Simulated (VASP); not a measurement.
# SiW2 (Fm-3m) in VASP: further runs

The runs below take SiW2 through single point, relaxation of cell and atoms, with PBE.

Program: VASP 6.6.1. These are calculated values, not measurements. Logs are shortened: lines on timing, memory, paths and dates and some standing lists are left out, and cuts for length are marked.

**1. The cell of the first run**

Symmetry: Fm-3m, No. 225, cubic system. The conventional cell has a = 5.856 Å, b = 5.856 Å, c = 5.856 Å, α = 90.00°, β = 90.00°, γ = 90.00°. Si (site symmetry m-3m) has 8 W at 2.54 Å within 3.3 Å. W (site symmetry -43m) has 4 Si at 2.54 Å and 6 W at 2.93 Å within 3.3 Å.

The cell was generated, and may not be a known phase.

**2. Single point, PBE**

File INCAR:

```
PREC = Accurate
ENCUT = 500
EDIFF = 1E-6
ISMEAR = 0
SIGMA = 0.2
LREAL = False
LASPH = True
NELM = 120
ALGO = Normal
ISIF = 2
LWAVE = False
LCHARG = False
GGA = PE
NBANDS = 23
GGA_COMPAT = False
```

File KPOINTS:

```
regular mesh
0
Gamma
  6 6 6
```

File POSCAR:

```
SiW2
1.0
    0.0000000000      2.9278986166      2.9278986166
    2.9278986166      0.0000000000      2.9278986166
    2.9278986166      2.9278986166      0.0000000000
Si W
1 2
Direct
    0.0000000000      0.0000000000      0.0000000000
    0.2500000000      0.2500000000      0.2500000000
    0.7500000000      0.7500000000      0.7500000000
```

Potentials or basis: VASP PAW PBE potentials, release 64 (Si, W_sv).

Started as:

```bash
> cat potpaw_PBE.64/Si/POTCAR potpaw_PBE.64/W_sv/POTCAR > POTCAR
> mpirun -np 1 vasp_std > vasp.out
```

OUTCAR:

```text
PREC = Accurate
   ENCUT = 500
   EDIFF = 1E-6
   ISMEAR = 0
   LREAL = False
   LASPH = True
   NELM = 120
   ISIF = 2
   GGA = PE

 ion  position               nearest neighbor table
   1  0.000  0.000  0.000-   3 2.54   3 2.54   3 2.54   2 2.54   2 2.54   2 2.54   3 2.54   2 2.54

   2  0.250  0.250  0.250-   1 2.54   1 2.54   1 2.54   1 2.54   3 2.93   3 2.93   3 2.93   3 2.93
                             3 2.93   3 2.93
   3  0.750  0.750  0.750-   1 2.54   1 2.54   1 2.54   1 2.54   2 2.93   2 2.93   2 2.93   2 2.93
                             2 2.93   2 2.93

  LATTYP: Found a face centered cubic cell.
 ALAT       =     5.8557972332

  Lattice vectors:

 A1 = (   0.0000000000,   2.9278986166,   2.9278986166)
 A2 = (   2.9278986166,   0.0000000000,   2.9278986166)
 A3 = (   2.9278986166,   2.9278986166,   0.0000000000)

Analysis of symmetry for initial positions (statically):
=====================================================================
 Subroutine PRICEL returns:
 Original cell was already a primitive cell.

 Routine SETGRP: Setting up the symmetry group for a
 face centered cubic supercell.

 Subroutine GETGRP returns: Found 48 space group operations
 (whereof 48 operations were pure point group operations)
 out of a pool of 48 trial point group operations.

The static configuration has the point symmetry O_h .

Analysis of symmetry for dynamics (positions and initial velocities):
=====================================================================
 Subroutine PRICEL returns:
 Original cell was already a primitive cell.

 Routine SETGRP: Setting up the symmetry group for a
 face centered cubic supercell.

 Subroutine GETGRP returns: Found 48 space group operations
 (whereof 48 operations were pure point group operations)
 out of a pool of 48 trial point group operations.

The dynamic configuration has the point symmetry O_h .

 Subroutine INISYM returns: Found 48 space group operations
 (whereof 48 operations are pure point group operations),
 and found     1 'primitive' translations

----------------------------------------------------------------------------------------

                                     Primitive cell

  volume of cell :      50.1994

  direct lattice vectors                    reciprocal lattice vectors
     0.000000000  2.927898617  2.927898617    -0.170770940  0.170770940  0.170770940
     2.927898617  0.000000000  2.927898617     0.170770940 -0.170770940  0.170770940
     2.927898617  2.927898617  0.000000000     0.170770940  0.170770940 -0.170770940

  length of vectors
     4.140673933  4.140673933  4.140673933     0.295783945  0.295783945  0.295783945

  position of ions in fractional coordinates (direct lattice)
     0.000000000  0.000000000  0.000000000
     0.250000000  0.250000000  0.250000000
     0.750000000  0.750000000  0.750000000

  ion indices of the primitive-cell ions
   primitive index   ion index
                 1           1
                 2           2
                 3           3

----------------------------------------------------------------------------------------

 KPOINTS: regular mesh

Automatic generation of k-mesh.
 Grid dimensions read from file:
 generate k-points for:    6    6    6

 Generating k-lattice:

  Cartesian coordinates                     Fractional coordinates (reciprocal lattice)
    -0.028461823  0.028461823  0.028461823     0.166666667  0.000000000  0.000000000
     0.028461823 -0.028461823  0.028461823     0.000000000  0.166666667  0.000000000
     0.028461823  0.028461823 -0.028461823     0.000000000  0.000000000  0.166666667

  Length of vectors
     0.049297324  0.049297324  0.049297324

  Shift w.r.t. Gamma in fractional coordinates (k-lattice)
     0.000000000  0.000000000  0.000000000

 Subroutine IBZKPT returns following result:
 ===========================================

 Found     16 irreducible k-points:

 Following reciprocal coordinates:
            Coordinates               Weight
  0.000000  0.000000  0.000000      1.000000
  0.166667  0.000000  0.000000      8.000000
  0.333333  0.000000  0.000000      8.000000
  0.500000  0.000000  0.000000      4.000000
  0.166667  0.166667  0.000000      6.000000
  0.333333  0.166667  0.000000     24.000000
[... 8 lines left out ...]
 -0.333333  0.333333  0.166667     24.000000
 -0.333333  0.500000  0.166667     12.000000
   k-points           NKPTS =     16   k-points in BZ     NKDIM =     16   number of bands    NBANDS=     23
   number of dos      NEDOS =    301   number of ions     NIONS =      3
   total plane-waves  NPLWV =  27000
   dimension x,y,z NGX =    30 NGY =   30 NGZ =   30
   dimension x,y,z NGXF=    60 NGYF=   60 NGZF=   60
   ions per type =               1   2
   NGX,Y,Z   is equivalent  to a cutoff of  12.04, 12.04, 12.04 a.u.
   NGXF,Y,Z  is equivalent  to a cutoff of  24.09, 24.09, 24.09 a.u.
 SYSTEM =  unknown system
   PREC   = accura    normal or accurate (medium, high low for compatibility)
   ISTART =      0    job   : 0-new  1-cont  2-samecut
   ICHARG =      2    charge: 1-file 2-atom 10-const
   ISPIN  =      1    spin polarized calculation?
   LNONCOLLINEAR =      F non collinear calculations
   LSORBIT =      F    spin-orbit coupling
   LASPH  =      T    aspherical Exc in radial PAW
   ENCUT  =  500.0 eV  36.75 Ry    6.06 a.u.   7.55  7.55  7.55*2*pi/ulx,y,z
   NELM   =    120;   NELMIN=  2; NELMDL= -5     # of ELM steps
   EDIFF  = 0.1E-05   stopping-criterion for ELM
   LREAL  =      F    real-space projection
[... 7 lines left out ...]
   TEBEG  =    0.0;   TEEND  =   0.0 temperature during run
   PSTRESS=    0.0 pullay stress
   NELECT =      32.0000    total number of electrons
   NUPDOWN=      -1.0000    fix difference up-down
   EMIN   =  10.00;   EMAX   =-10.00  energy-range for DOS
   EFERMI =   0.00;   METHOD = LEGACY
   ISMEAR =     0;   SIGMA  =   0.20  broadening in eV -4-tet -1-fermi 0-gaus
   EFERMI_NEDOS =   21; number of points for ismear=-14 and -15
   IALGO  =     38    algorithm
   IMIX   =      4    mixing-type and parameters
     AMIX     =   0.40;   BMIX     =  1.00
     AMIX_MAG =   1.60;   BMIX_MAG =  1.00
  volume/ion in A,a.u.               =      16.73       112.92
  Fermi-wavevector in a.u.,A,eV,Ry     =   1.408939  2.662508 27.009041  1.985108
  Thomas-Fermi vector in A             =   2.531046
   LORBIT       =      0    0 simple, 1 ext, 2 COOP (PROOUT), +10 PAW based schemes
   GGA     = PE    functional components
   LHFCALC =     F    Hartree Fock is set to
   AEXX    =    0.0000 exact exchange contribution
   IVDW    =     0    specifies the selected vdW correction
   LEPSILON=     F    determine dielectric tensor
   LRPA    =     F    only Hartree local field effects (RPA)
 non-spin polarized calculation
 Gauss-broadening in eV      SIGMA  =   0.20
  energy-cutoff  :      500.00
  volume of cell :       50.20
 maximum number of plane-waves:      1303
   NGX = 15   NGY = 15   NGZ = 15

 number of electron      32.0000004 magnetization

 Free energy of the ion-electron system (eV)
  ---------------------------------------------------
  ext. energy  EPLUGINS =         0.00000000
  ---------------------------------------------------
  free energy    TOTEN  =       -29.53400086 eV

  energy without entropy =      -29.46522298  energy(sigma->0) =      -29.49961192

 E-fermi :   9.6313     XC(G=0): -12.2557

 val. band max:        9.6258359654   @ k =   0.3333   0.3333   0.0000
 cond. band min:       9.6925062672   @ k =   0.5000   0.5000   0.0000
 fundamental gap:      0.0666703019
 Fermi energy:         9.6313321407

 k-point     1 :       0.0000    0.0000    0.0000
  band No.  band energies     occupation
      1     -64.4373      2.00000
      2     -64.3612      2.00000
      3     -28.8182      2.00000
      4     -28.8182      2.00000
      5     -28.8182      2.00000
      6     -28.4429      2.00000
[... 15 lines left out ...]
     22      15.2633      0.00000
     23      15.2633      0.00000

 k-point     2 :       0.1667    0.0000    0.0000
  band No.  band energies     occupation
      1     -64.4322      2.00000
      2     -64.3663      2.00000
      3     -28.7987      2.00000
      4     -28.7949      2.00000
      5     -28.7949      2.00000
      6     -28.4751      2.00000
[... 15 lines left out ...]
     22      16.3129      0.00000
     23      16.3129      0.00000

 k-point     3 :       0.3333    0.0000    0.0000
  band No.  band energies     occupation
      1     -64.4181      2.00000
      2     -64.3800      2.00000
      3     -28.7422      2.00000
      4     -28.7297      2.00000
      5     -28.7297      2.00000
      6     -28.5568      2.00000
[... 15 lines left out ...]
     22      16.6819      0.00000
     23      16.6819      0.00000

 k-point     4 :       0.5000    0.0000    0.0000
  band No.  band energies     occupation
      1     -64.3990      2.00000
      2     -64.3990      2.00000
      3     -28.6629      2.00000
      4     -28.6485      2.00000
      5     -28.6405      2.00000
      6     -28.6405      2.00000
[... 15 lines left out ...]
     22      16.8817      0.00000
     23      16.8817      0.00000

 k-point     5 :       0.1667    0.1667    0.0000
  band No.  band energies     occupation
      1     -64.4310      2.00000
      2     -64.3675      2.00000
      3     -28.8334      2.00000
      4     -28.8334      2.00000
      5     -28.7052      2.00000
      6     -28.5723      2.00000
[... 226 lines left out ...]
 k-point    14 :       0.5000    0.3333    0.1667
  band No.  band energies     occupation
      1     -64.4116      2.00000
      2     -64.3862      2.00000
      3     -28.8802      2.00000
      4     -28.8079      2.00000
      5     -28.7475      2.00000
      6     -28.5341      2.00000
[... 15 lines left out ...]
     22      14.7143      0.00000
     23      16.7199      0.00000

 k-point    15 :      -0.3333    0.3333    0.1667
  band No.  band energies     occupation
      1     -64.3989      2.00000
      2     -64.3989      2.00000
      3     -28.8813      2.00000
      4     -28.8712      2.00000
      5     -28.6429      2.00000
      6     -28.6426      2.00000
[... 15 lines left out ...]
     22      14.5845      0.00000
     23      17.3991      0.00000

 k-point    16 :      -0.3333    0.5000    0.1667
  band No.  band energies     occupation
      1     -64.4052      2.00000
      2     -64.3925      2.00000
      3     -28.9296      2.00000
      4     -28.8947      2.00000
      5     -28.7614      2.00000
      6     -28.5214      2.00000
[... 15 lines left out ...]
     22      14.4143      0.00000
     23      17.3778      0.00000

------------------------ aborting loop because EDIFF is reached ----------------------------------------

  FORCE on cell =-STRESS in cart. coord.  units (eV):
  Direction    XX          YY          ZZ          XY          YZ          ZX
  --------------------------------------------------------------------------------------
  -------------------------------------------------------------------------------------
  Total        0.0898112      0.0898112      0.0898112     -0.0000000     -0.0000000      0.0000000
  in kB        2.8664396      2.8664396      2.8664396     -0.0000000     -0.0000000      0.0000000
  external PRESSURE =       2.8664396 kB  Pullay stress =       0.0000000 kB

 VOLUME and BASIS-vectors are now :
 -----------------------------------------------------------------------------
  energy-cutoff  :      500.00
  volume of cell :       50.20
      direct lattice vectors                 reciprocal lattice vectors
     0.000000000  2.927898617  2.927898617    -0.170770940  0.170770940  0.170770940
     2.927898617  0.000000000  2.927898617     0.170770940 -0.170770940  0.170770940
     2.927898617  2.927898617  0.000000000     0.170770940  0.170770940 -0.170770940

 POSITION                                       TOTAL-FORCE (eV/Angst)
 -----------------------------------------------------------------------------------
      0.00000      0.00000      0.00000         0.000000      0.000000     -0.000000
      1.46395      1.46395      1.46395         0.000000      0.000000      0.000000
      4.39185      4.39185      4.39185        -0.000000     -0.000000     -0.000000
 -----------------------------------------------------------------------------------
    total drift:                               -0.000000      0.000000      0.000000

  FREE ENERGIE OF THE ION-ELECTRON SYSTEM (eV)
  ---------------------------------------------------
  free  energy   TOTEN  =       -29.5340008593 eV

  energy  without entropy=      -29.4652229802  energy(sigma->0) =      -29.49961192
```

Wall time 12 s (1 thread of Intel Xeon (Emerald Rapids), shared host); peak memory 0.17 GiB.

Results:

```
Free energy            : -29.5340 eV
Pressure               : 0.3 GPa
Band gap on the k mesh : zero (bands 16 and 17 overlap by 2.65 eV)
```

Levels at points of the mesh, in eV from the Fermi level:
```
           k point  band 14  band 15  band 16  band 17  band 18  band 19
(0.00, 0.00, 0.00)    -3.76     2.23     2.23     2.23     2.25     4.81
(0.50, 0.00, 0.00)    -1.71    -0.70    -0.67    -0.43    -0.43    -0.19
(0.50, 0.50, 0.00)    -2.49    -2.49     0.06     0.06     0.97     0.97
```

Caveat: spin-orbit coupling is left out, which moves the levels of the heavy elements.

**3. Relaxation of cell and atoms, PBE**

This run uses another cell than the first one, of 15.25 Å³/atom.

File INCAR:

```
  PREC = Accurate
  ENCUT = 500
  EDIFF = 1E-7
  ISMEAR = 0
  SIGMA = 0.2
  LREAL = F
  LASPH = T
  NELM = 120
  ALGO = Normal
  ISIF = 3
  LWAVE = F
  LCHARG = F
  GGA = PE
  IBRION = 2
  NSW = 36
  EDIFFG = -0.08
  GGA_COMPAT = F
  NELMIN = 4
```

File KPOINTS:

```
Automatic mesh
0
Gamma
  6 6 6
```

File POSCAR:

```
SiW2
1.0
    0.0000000000      2.8388192900      2.8388192900
    2.8388192900      0.0000000000      2.8388192900
    2.8388192900      2.8388192900      0.0000000000
Si W
1 2
Direct
    0.0000000000      0.0000000000      0.0000000000
    0.2500000000      0.2500000000      0.2500000000
    0.7500000000      0.7500000000      0.7500000000
```

Potentials or basis: VASP PAW PBE potentials, release 64 (Si, W_sv).

Started as:

```bash
> cat potpaw_PBE.64/Si/POTCAR potpaw_PBE.64/W_sv/POTCAR > POTCAR
> mpirun -np 1 vasp_std > vasp.out
```

Run time: 80 s. Hardware: 1 thread of Intel Xeon 8481C, shared host; peak memory 0.18 GiB.

It converged, with:

```
Free energy                           : -29.5319 eV
Relaxed volume                        : 16.77 Å³/atom
Relaxed cell                          : a = 4.144 Å, b = 4.144 Å, c = 4.144 Å, α = 60.00°, β = 60.00°, γ = 60.00°
Space group after relaxing (to 0.1 Å) : Fm-3m (No. 225)
Energy gained by relaxing             : 106.9 meV/atom
Ionic steps                           : 4
Pressure after relaxing               : -0.2 GPa
```

Step by step:
```
step  energy change (eV)  largest force (eV/Å)  pressure (GPa)  volume (Å³)
   1              0.0000                0.0000           24.75        45.76
   2              1.1706                0.0000          -30.08        63.20
   3             -0.3187                0.0000           -1.67        50.66
   4             -0.3208                0.0000           -0.19        50.31
```

Final structure:
```
CELL_PARAMETERS angstrom
0.00000 2.93004 2.93004
2.93004 0.00000 2.93004
2.93004 2.93004 0.00000
ATOMIC_POSITIONS crystal
Si 0.00000 0.00000 0.00000
W 0.25000 0.25000 0.25000
W 0.75000 0.75000 0.75000
```

Levels at points of the mesh, in eV from the Fermi level:
```csv
k point,band 13,band 14,band 15,band 16,band 17,band 18,band 19,band 20
"(0.00, 0.00, 0.00)",-3.75,-3.75,2.22,2.22,2.22,2.24,4.79,4.79
"(0.50, 0.00, 0.00)",-1.70,-1.70,-0.70,-0.67,-0.42,-0.42,-0.19,-0.19
"(0.50, 0.50, 0.00)",-2.75,-2.49,-2.49,0.06,0.06,0.97,0.97,2.83
```

Caveat: the highest band isn't always empty, so the run may have too few bands; spin-orbit coupling is left out, which moves the levels of the heavy elements.

**4. Relaxation of cell and atoms, PBE**

This run uses another cell than the first one, of 19.45 Å³/atom.

File INCAR:

```
SYSTEM = SiW2
  ALGO = Normal
  EDIFF = 1E-7
  EDIFFG = -0.08
  ENCUT = 500
  GGA = PE
  GGA_COMPAT = .False.
  IBRION = 2
  ISIF = 3
  ISMEAR = 0
  LASPH = .True.
  LCHARG = .False.
  LREAL = .False.
  LWAVE = .False.
  NELM = 120
  NELMIN = 4
  NSW = 36
  PREC = Accurate
  SIGMA = 0.2
```

File KPOINTS:

```
k-points
0
Gamma
  6 6 6
  0 0 0
```

File POSCAR:

```
SiW2
1.0
    0.0000000000      3.0782538300      3.0782538300
    3.0782538300      0.0000000000      3.0782538300
    3.0782538300      3.0782538300      0.0000000000
Si W
1 2
Direct
    0.5000000000      0.5000000000      0.5000000000
    0.2500000000      0.2500000000      0.2500000000
    0.7500000000      0.7500000000      0.7500000000
```

Started as:

```bash
> cat potpaw_PBE.64/Si/POTCAR potpaw_PBE.64/W_sv/POTCAR > POTCAR
> mpirun -np 1 vasp_std > vasp.out
```

It took 63 s on 1 thread of Intel Xeon 8481C, shared host; peak memory 0.2 GiB.

It converged, with:

```
Free energy                           : -29.5369 eV
Relaxed volume                        : 16.76 Å³/atom
Relaxed cell                          : a = 4.143 Å, b = 4.143 Å, c = 4.143 Å, α = 60.00°, β = 60.00°, γ = 60.00°
Space group after relaxing (to 0.1 Å) : Fm-3m (No. 225)
Pressure after relaxing               : 0.0 GPa
```

Final structure:
```xyz
3
Lattice="0.0000 2.9292 2.9292 2.9292 0.0000 2.9292 2.9292 2.9292 0.0000" Properties=species:S:1:pos:R:3 pbc="T T T"
Si    2.9292    2.9292    2.9292
W     1.4646    1.4646    1.4646
W     4.3938    4.3938    4.3938
```

Levels at points of the mesh, in eV from the Fermi level:
```tsv
k point	band 14	band 15	band 16	band 17	band 18	band 19
(0.00, 0.00, 0.00)	-3.76	2.22	2.22	2.22	2.24	4.80
(0.50, 0.00, 0.00)	-1.70	-0.70	-0.67	-0.43	-0.43	-0.19
(0.50, 0.50, 0.00)	-2.49	-2.49	0.06	0.06	0.97	0.97
```

Caveat: the highest band isn't always empty, so the run may have too few bands; spin-orbit coupling is left out, which moves the levels of the heavy elements.

**5. Overview**

```csv
task,cell,pressure (GPa),relaxed volume (Å³/atom)
single point,"a = 4.141 Å, angles 60.0°, 3 atoms",0.3,-
relaxation of cell and atoms,"relaxed from a = 4.015 Å, angles 60.0°, 3 atoms",-0.2,16.77
relaxation of cell and atoms,"relaxed from a = 4.353 Å, angles 60.0°, 3 atoms",0.0,16.76
```

Alike in all rows: level PBE; potentials or basis VASP PAW PBE potentials, release 64 (Si, W_sv); no spin polarisation; k mesh 6 × 6 × 6; cutoff (eV) 500; smearing gaussian 0.2 eV.

Caveats: spin-orbit coupling is left out, which moves the levels of the heavy elements; the highest band isn't always empty, so the run may have too few bands (at least some runs).

Total energies depend on the potentials used, so only differences within one code and one set of settings carry meaning.

The gap in the log of VASP goes by the Fermi energy; the results here count the filled bands.

A second look at the settings:

There is a warning in the output of some of the VASP runs behind these results:

```
Your highest band is occupied at some k-points! Unless you are
performing a calculation for an insulator or semiconductor, without
unoccupied bands, you have included TOO FEW BANDS!! Please increase
the parameter NBANDS in file INCAR to ensure that the highest band
is unoccupied at all k-points. It is always recommended to include
a few unoccupied bands to accelerate the convergence of
molecular-dynamics runs (even for insulators or semiconductors),
since the presence of unoccupied bands improves wavefunction
prediction and helps to suppress 'band-crossings'.
```

With so few bands the highest one wasn't always empty. A run without an empty band can't tell whether further states should be occupied, and if they should, its results are off.

The runs in the next table were repeated with the change shown and all else as before. The warning no longer appears. No other runs are compared here.

| run | change | quantity | first run | second run |
| --- | --- | --- | --- | --- |
| SiW2, PBE, 6×6×6 mesh, input cell of 15.25 Å³ per atom | NBANDS default → 28 | relaxed volume per atom (Å³) | 16.77 | 16.77 |
| SiW2, PBE, 6×6×6 mesh, input cell of 19.45 Å³ per atom | NBANDS default → 28 | relaxed volume per atom (Å³) | 16.76 | 16.76 |

The values in the table hardly move, which could only be known by checking.

All runs used VASP 6.6.1, the later ones in a build with local bug fixes. The second runs took 52 s to 58 s each on one core of an Intel Xeon, on a shared host.
